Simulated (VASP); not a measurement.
# LiMg in VASP: a series of runs, part 3 of 3

VASP 6.6.1.

### Step 5. Single point, LDA

This run uses another cell than the first one, of 63.57 Å³/atom, 1.832 times its volume.

Input file INCAR:

```
PREC = Accurate
ENCUT = 520
EDIFF = 1E-6
ISMEAR = -1
SIGMA = 0.1
LREAL = F
LASPH = T
NELM = 60
ALGO = Normal
ISIF = 2
LWAVE = F
LCHARG = T
LDIPOL = T
IDIPOL = 3
DIPOL = 0.5 0.5 0.500
GGA = CA
LELF = T
LVHAR = T
LVACPOTAV = T
NBANDS = 13
```

Input file KPOINTS:

```
regular mesh
0
Gamma
  4 5 1
```

Input file POSCAR:

```
LiMg
1.0
    4.8300003491      0.0000000000      0.0000000000
    0.0000000000      3.4153260000      0.0000000000
    0.0000000000      0.0000000000     15.4150001746
Li Mg
2 2
Direct
    0.0000000000      0.0000000000      0.4216672025
    0.5000000000      0.0000000000      0.5783327975
    0.5000000000      0.5000000000      0.4216672025
    0.0000000000      0.5000000000      0.5783327975
```

Potentials or basis: VASP PAW LDA potentials, release 64 (Li_sv, Mg).

The run is started by

```sh
$ cat potpaw_LDA.64/Li_sv/POTCAR potpaw_LDA.64/Mg/POTCAR > POTCAR
$ mpirun -np 1 vasp_std > vasp.out
```

OUTCAR:

```text
PREC = Accurate
   ENCUT = 520
   EDIFF = 1E-6
   ISMEAR = -1
   LREAL = F
   LASPH = T
   NELM = 60
   ISIF = 2
   GGA = CA

 ion  position               nearest neighbor table
   1  0.000  0.000  0.422-   4 2.96   4 2.96   3 2.96   3 2.96   3 2.96   3 2.96
   2  0.500  0.000  0.578-   3 2.96   3 2.96   4 2.96   4 2.96   4 2.96   4 2.96
   3  0.500  0.500  0.422-   2 2.96   2 2.96   1 2.96   1 2.96   1 2.96   1 2.96   4 3.42   4 3.42

   4  0.000  0.500  0.578-   1 2.96   1 2.96   2 2.96   2 2.96   2 2.96   2 2.96   3 3.42   3 3.42

  LATTYP: Found a simple orthorhombic cell.
 ALAT       =     3.4153260000
 B/A-ratio  =     1.4142135624
 C/A-ratio  =     4.5134784131

  Lattice vectors:

 A1 = (   0.0000000000,  -3.4153260000,   0.0000000000)
 A2 = (   4.8300003491,   0.0000000000,   0.0000000000)
 A3 = (   0.0000000000,   0.0000000000,  15.4150001746)

Analysis of symmetry for initial positions (statically):
=====================================================================
 Subroutine PRICEL returns:
 Original cell was already a primitive cell.

 Routine SETGRP: Setting up the symmetry group for a
 simple orthorhombic supercell.

 Subroutine GETGRP returns: Found  8 space group operations
 (whereof  4 operations were pure point group operations)
 out of a pool of  8 trial point group operations.

The static configuration has the point symmetry C_2v.
 The point group associated with its full space group is D_2h.

Analysis of symmetry for dynamics (positions and initial velocities):
=====================================================================
 Subroutine PRICEL returns:
 Original cell was already a primitive cell.

 Routine SETGRP: Setting up the symmetry group for a
 simple orthorhombic supercell.

 Subroutine GETGRP returns: Found  8 space group operations
 (whereof  4 operations were pure point group operations)
 out of a pool of  8 trial point group operations.

The dynamic configuration has the point symmetry C_2v.
 The point group associated with its full space group is D_2h.

[... 125 lines left out ...]

 number of electron       9.9999992 magnetization

 dipolmoment           0.000000      0.000000     -0.000000 electrons x Angstroem

 Free energy of the ion-electron system (eV)
  ---------------------------------------------------
  ext. energy  EPLUGINS =         0.00000000
  ---------------------------------------------------
  free energy    TOTEN  =        -6.54039139 eV

  energy without entropy =       -6.47294802  energy(sigma->0) =       -6.50666971

 E-fermi :  -1.8635     XC(G=0):  -3.7077

 val. band max:       -1.9571958897   @ k =   0.0000   0.0000   0.0000
 cond. band min:      -1.7268202209   @ k =   0.5000   0.4000   0.0000
 fundamental gap:      0.2303756687
 Fermi energy:        -1.8634977586

 k-point     1 :       0.0000    0.0000    0.0000
  band No.  band energies     occupation
      1     -47.5279      2.00000
      2     -47.5259      2.00000
      3      -6.6991      2.00000
      4      -4.3514      2.00000
      5      -1.9572      1.43698
      6      -1.7221      0.39135
      7       0.1743      0.00000
      8       0.6351      0.00000
      9       1.1400      0.00000
     10       1.5181      0.00000
     11       2.4947      0.00000
     12       3.6751      0.00000
     13       3.7448      0.00000
[... 114 lines left out ...]
  band No.  band energies     occupation
      1     -47.5252      2.00000
      2     -47.5252      2.00000
      3      -3.5685      2.00000
      4      -3.5685      2.00000
      5      -1.7268      0.40628
      6      -1.7268      0.40628
      7      -0.2341      0.00000
      8      -0.2341      0.00000
      9       1.6100      0.00000
     10       1.6100      0.00000
     11       1.9176      0.00000
     12       1.9176      0.00000
     13       4.0070      0.00000

------------------------ aborting loop because EDIFF is reached ----------------------------------------

  FORCE on cell =-STRESS in cart. coord.  units (eV):
  Direction    XX          YY          ZZ          XY          YZ          ZX
  --------------------------------------------------------------------------------------
  -------------------------------------------------------------------------------------
  Total       -0.7827741     -0.5278994     -0.5349555      0.0000000      0.0000000      0.0000000
  in kB       -4.9320127     -3.3261277     -3.3705856      0.0000000      0.0000000      0.0000000
  external PRESSURE =      -3.8762420 kB  Pullay stress =       0.0000000 kB

 VOLUME and BASIS-vectors are now :
 -----------------------------------------------------------------------------
  energy-cutoff  :      520.00
  volume of cell :      254.29
      direct lattice vectors                 reciprocal lattice vectors
     4.830000349  0.000000000  0.000000000     0.207039323  0.000000000  0.000000000
     0.000000000  3.415326000  0.000000000     0.000000000  0.292797818  0.000000000
     0.000000000  0.000000000 15.415000175     0.000000000  0.000000000  0.064871877

 POSITION                                       TOTAL-FORCE (eV/Angst)
 -----------------------------------------------------------------------------------
      0.00000      0.00000      6.50000         0.000000      0.000000      0.002375
      2.41500      0.00000      8.91500         0.000000      0.000000     -0.002375
      2.41500      1.70766      6.50000         0.000000      0.000000      0.205935
      0.00000      1.70766      8.91500         0.000000      0.000000     -0.205935
 -----------------------------------------------------------------------------------
    total drift:                                0.000000     -0.000000      0.000000

  FREE ENERGIE OF THE ION-ELECTRON SYSTEM (eV)
  ---------------------------------------------------
  free  energy   TOTEN  =        -6.5403913933 eV

  energy  without entropy=       -6.4729480172  energy(sigma->0) =       -6.50666971

 vacuum level on the upper side and lower side of the slab         1.882         1.882
```

stdout:

```text
POSCAR found type information on POSCAR LiMg
 POSCAR found :  2 types and       4 ions
 scaLAPACK will be used
 LDA part: xc-table for (Slater(with rela. corr.)+CA(PZ))
 , standard interpolation
 POSCAR, INCAR and KPOINTS ok, starting setup
 FFT: planning ... GRIDC
 FFT: planning ... GRID_SOFT
 FFT: planning ... GRID
 WAVECAR not read
 entering main loop
 -----------------------------------------------------------------------------
|                                                                             |
|           W    W    AA    RRRRR   N    N  II  N    N   GGGG   !!!           |
|           W    W   A  A   R    R  NN   N  II  NN   N  G    G  !!!           |
|           W    W  A    A  R    R  N N  N  II  N N  N  G       !!!           |
|           W WW W  AAAAAA  RRRRR   N  N N  II  N  N N  G  GGG   !            |
|           WW  WW  A    A  R   R   N   NN  II  N   NN  G    G                |
|           W    W  A    A  R    R  N    N  II  N    N   GGGG   !!!           |
|                                                                             |
|     Did not find any points to average over, which means that no vacuum     |
|     field-free region was found. Please increase the size of  your cell     |
|     in the dimension of the dipole correction to obtain accurate            |
|     workfunction values.                                                    |
|                                                                             |
 -----------------------------------------------------------------------------
```

Wall time 29 s (1 thread of Intel Xeon 6975P-C, shared host); peak memory 0.27 GiB.

What came out:

```
Free energy            : -6.5404 eV
Largest force          : 0.206 eV/Å
Band gap on the k mesh : zero (band 5 reaches -1.46 eV, above the bottom of band 6 at -2.54 eV)
```

Forces in eV/Å, atoms in the order of the input:
```
Li   0.000  0.000  0.002
Li   0.000  0.000 -0.002
Mg   0.000  0.000  0.206
Mg   0.000  0.000 -0.206
```

Levels at points of the mesh, in eV from the Fermi level:
```
           k point  band 3  band 4  band 5  band 6  band 7  band 8
(0.00, 0.00, 0.00)   -4.84   -2.49   -0.09    0.14    2.04    2.50
(0.50, 0.00, 0.00)   -3.56   -3.56   -0.68   -0.68    1.50    1.50
```

Caveat: the k points lie up to 0.37 Å⁻¹ apart; the cutoff is under 1.25 times the usual one of these potentials, so pressure, stress and relaxed cells hold a basis-set (Pulay) error.

### Step 6. Single point, LDA

This run uses another cell than the first one, of 75.94 Å³/atom, 2.188 times its volume.

Input file INCAR:

```
PREC     = Accurate       # precision mode
ENCUT    = 520            # plane-wave cutoff, eV
EDIFF    = 1E-6           # SCF threshold, eV
ISMEAR   = -1             # smearing method
SIGMA    = 0.1            # smearing width, eV
LREAL    = F              # projectors in reciprocal space
LASPH    = T              # aspherical terms in the spheres
NELM     = 80             # most SCF steps
ALGO     = Normal         # electronic algorithm
ISIF     = 2              # what is computed and relaxed
LWAVE    = F              # write WAVECAR
LCHARG   = F              # write CHGCAR
LDIPOL   = T            
IDIPOL   = 3            
DIPOL    = 0.5 0.5 0.500
NBANDS   = 13             # bands
```

Input file KPOINTS:

```
Automatic mesh
0
Gamma
  4 5 1
```

Input file POSCAR:

```
LiMg
1.0
    4.8300003491      0.0000000000      0.0000000000
    0.0000000000      3.4153260000      0.0000000000
    0.0000000000      0.0000000000     18.4150001746
Li Mg
2 2
Direct
    0.0000000000      0.0000000000      0.4344284509
    0.5000000000      0.0000000000      0.5655715491
    0.5000000000      0.5000000000      0.4344284509
    0.0000000000      0.5000000000      0.5655715491
```

Potentials or basis: VASP PAW LDA potentials, release 64 (Li_sv, Mg).

The run is started by

```sh
$ cat potpaw_LDA.64/Li_sv/POTCAR potpaw_LDA.64/Mg/POTCAR > POTCAR
$ mpirun -np 1 vasp_std > vasp.out
```

OUTCAR:

```text
PREC = Accurate
   ENCUT = 520
   EDIFF = 1E-6
   ISMEAR = -1
   LREAL = F
   LASPH = T
   NELM = 80
   ISIF = 2

 ion  position               nearest neighbor table
   1  0.000  0.000  0.434-   3 2.96   3 2.96   3 2.96   3 2.96   4 2.96   4 2.96
   2  0.500  0.000  0.566-   4 2.96   4 2.96   4 2.96   4 2.96   3 2.96   3 2.96
   3  0.500  0.500  0.434-   1 2.96   1 2.96   1 2.96   1 2.96   2 2.96   2 2.96   4 3.42   4 3.42

   4  0.000  0.500  0.566-   2 2.96   2 2.96   2 2.96   2 2.96   1 2.96   1 2.96   3 3.42   3 3.42

  LATTYP: Found a simple orthorhombic cell.
 ALAT       =     3.4153260000
[... 335 lines left out ...]
  -------------------------------------------------------------------------------------
  Total       -0.7827678     -0.5271213     -0.5354260      0.0000000      0.0000000      0.0000000
  in kB       -4.1285020     -2.7801618     -2.8239627      0.0000000      0.0000000      0.0000000
  external PRESSURE =      -3.2442088 kB  Pullay stress =       0.0000000 kB

 VOLUME and BASIS-vectors are now :
 -----------------------------------------------------------------------------
  energy-cutoff  :      520.00
  volume of cell :      303.77
      direct lattice vectors                 reciprocal lattice vectors
     4.830000349  0.000000000  0.000000000     0.207039323  0.000000000  0.000000000
     0.000000000  3.415326000  0.000000000     0.000000000  0.292797818  0.000000000
     0.000000000  0.000000000 18.415000175     0.000000000  0.000000000  0.054303556

 POSITION                                       TOTAL-FORCE (eV/Angst)
 -----------------------------------------------------------------------------------
      0.00000      0.00000      8.00000         0.000000      0.000000      0.002321
      2.41500      0.00000     10.41500         0.000000      0.000000     -0.002321
      2.41500      1.70766      8.00000         0.000000      0.000000      0.206244
      0.00000      1.70766     10.41500         0.000000      0.000000     -0.206244
 -----------------------------------------------------------------------------------
    total drift:                                0.000000     -0.000000      0.000000

  FREE ENERGIE OF THE ION-ELECTRON SYSTEM (eV)
  ---------------------------------------------------
  free  energy   TOTEN  =        -6.5404189919 eV

  energy  without entropy=       -6.4729808770  energy(sigma->0) =       -6.50669993

 vacuum level on the upper side and lower side of the slab         1.469         1.469
```

stdout:

```text
POSCAR found type information on POSCAR LiMg
 POSCAR found :  2 types and       4 ions
 scaLAPACK will be used
 LDA part: xc-table for (Slater(with rela. corr.)+CA(PZ))
 , standard interpolation
 POSCAR, INCAR and KPOINTS ok, starting setup
 FFT: planning ... GRIDC
 FFT: planning ... GRID_SOFT
 FFT: planning ... GRID
 WAVECAR not read
 entering main loop
```

It took 39 s on 1 thread of Intel Xeon 6975P-C, shared host; peak memory 0.28 GiB.

Results:

```yaml
Free_energy: -6.5404 eV
Largest_force: 0.206 eV/Å
Band_gap_on_the_k_mesh: zero (band 5 reaches -1.77 eV, above the bottom of band 6 at -2.85 eV)
```

Forces on the atoms (eV/Å):
```
Li   0.000  0.000  0.002
Li   0.000  0.000 -0.002
Mg   0.000  0.000  0.206
Mg   0.000  0.000 -0.206
```

Levels at points of the mesh, in eV from the Fermi level:
```
           k point  band 2  band 3  band 4  band 5  band 6  band 7  band 8  band 9
(0.00, 0.00, 0.00)  -45.66   -4.84   -2.49   -0.09    0.14    2.03    2.50    2.94
(0.50, 0.00, 0.00)  -45.66   -3.56   -3.56   -0.68   -0.68    1.50    1.50    4.27
```

Caveat: the k points lie up to 0.37 Å⁻¹ apart; the cutoff is under 1.25 times the usual one of these potentials, so pressure, stress and relaxed cells hold a basis-set (Pulay) error.

### Step 7. Summary

| cell | gap on the mesh (eV) | largest force (eV/Å) |
| --- | --- | --- |
| a = 4.830, b = 3.415, c = 8.415 Å, 4 atoms | none | 0.15 |
| a = 4.830, b = 3.415, c = 10.415 Å, 4 atoms | none | 0.19 |
| a = 4.830, b = 3.415, c = 12.415 Å, 4 atoms | none | 0.20 |
| a = 4.830, b = 3.415, c = 15.415 Å, 4 atoms | none | 0.21 |
| a = 4.830, b = 3.415, c = 18.415 Å, 4 atoms | none | 0.21 |

Alike in all rows: task single point; level LDA; potentials or basis VASP PAW LDA potentials, release 64 (Li_sv, Mg); no spin polarisation; k mesh 4 × 5 × 1; cutoff (eV) 520; smearing fermi-dirac 0.1 eV.

Caveats: all runs use coarse meshes; the cutoff is under 1.25 times the usual one of these potentials, so pressure, stress and relaxed cells hold a basis-set (Pulay) error.

Absolute energies hang on the potentials; compare differences alone.

The «fundamental gap» in VASP's log is the distance between the sampled levels on either side of the Fermi energy, which even a metal has on a finite mesh.

A closer look at the VASP input:

There is a warning in the output of one of the VASP runs behind these results (LiMg, LDA, 4×5×1 mesh; its input isn't in this part, but step 7 uses its results):

```
The minimum charge density times volume of the cell along the axis
of the dipole correction is larger 1E-1, which could mean that your
workfunction is not accurate as there is no field free region in
your cell. Please consider either increasing the size of your cell
along the dipole correction (vacuum dimension) or perhaps
increasing the precision of your calculation.
```

The vacuum is too thin. The density hasn't died away where the dipole correction puts its step in the potential, so the correction isn't reliable.

The run was repeated with 8 Å more vacuum around the slab, and nothing else changed.

The warning no longer appears.

|  | first run | second run |
| --- | --- | --- |
| energy per atom, σ → 0 (eV) | -1.5950 | -1.6267 |
| largest force on an atom, counting any that are held fixed (eV/Å) | 0.149 | 0.206 |

With the change the energy per atom falls by 0.0317 eV and the largest force rises by 0.057 eV/Å. As far as this setting goes, the second run's values are the better ones. The other settings are as before, and weren't tested. The second run is a new one, and none of those above.

Both runs used VASP 6.6.1, the later one in a build with local bug fixes that don't change this comparison. The second took 14 s on one core of an Intel Xeon 6975P-C, on a shared host.
